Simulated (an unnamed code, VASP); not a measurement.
**Two plane-wave programs on C3N**

```
CELL_PARAMETERS angstrom
0.00000 2.39546 2.39546
2.39546 0.00000 2.39546
2.39546 2.39546 0.00000
ATOMIC_POSITIONS crystal
C 0.25000 0.25000 0.25000
C 0.75000 0.75000 0.75000
C 0.50000 0.50000 0.50000
N 0.00000 0.00000 0.00000
```

Change from the starting cell: species swapped into the Ta3Os type (Fm-3m, No. 225).

Alike in both runs: task relaxation of cell and atoms; functional PBE; k mesh 16 × 16 × 16; occupations gaussian, width 0.1 eV; no spin polarisation.

|  | VASP | unnamed code |
| --- | --- | --- |
| version | VASP 6.6.1 | unnamed code |
| potentials or method | VASP PAW PBE potentials, release 64 (C, N), cutoff 600 eV | scalar-relativistic, plane waves, PAW |
| valence electrons in the cell | 17 | 17 |

|  | VASP | unnamed code | unnamed code less VASP |
| --- | --- | --- | --- |
| gap on the k mesh at the Fermi level, each at its own relaxed structure (eV) | none | none | - |
| relaxed volume (Å³/atom) | 6.80 | 6.82 | +0.027 |
| relaxed cell length with the largest relative difference (Å) | 3.375 | 3.380 | +0.0044 |

A gap of «none» marks a metal or a gap that the smearing closes.

Noted on VASP's run: too few bands were computed for a metal, which may touch its energy and stress.

Time and hardware:

|  | VASP | unnamed code |
| --- | --- | --- |
| wall time | not given | 15 s |
| run on | 1 core | 1 thread |
| processor | Intel Xeon Platinum 8488C (Sapphire Rapids) | Arm Neoverse V1 |
| launch command | `mpirun -np 1 vasp_std > vasp.out` | `dft run input.yaml --threads 1 --pin off --max-ram 2560MiB --backend cpu --events-out ev --progress --plain --runs-dir out` |

Each time is that of a single run on a shared host, so it is rough. The unnamed code's time covers its whole relaxation, of 4 steps. The unnamed code was a development build. These times show the scale of the cost.

Checking the settings:

There is a warning in the output of the VASP run above:

```
Your highest band is occupied at some k-points! Unless you are
performing a calculation for an insulator or semiconductor, without
unoccupied bands, you have included TOO FEW BANDS!! Please increase
the parameter NBANDS in file INCAR to ensure that the highest band
is unoccupied at all k-points. It is always recommended to include
a few unoccupied bands to accelerate the convergence of
molecular-dynamics runs (even for insulators or semiconductors),
since the presence of unoccupied bands improves wavefunction
prediction and helps to suppress 'band-crossings'.
```

With 12 bands the highest one wasn't always empty. A run without an empty band can't tell whether further states should be occupied, and if they should, its results are off.

The run was repeated with this line in the INCAR, and nothing else changed:

```
NBANDS = 18
```

The warning no longer appears.

|  | first run | second run |
| --- | --- | --- |
| relaxed volume per atom (Å³) | 6.80 | 6.81 |
| relaxed length of the first cell vector (Å) | 3.375 | 3.377 |

Here the values hardly move, which could only be known by checking.

Both runs used VASP 6.6.1, the later one in a build with local bug fixes.
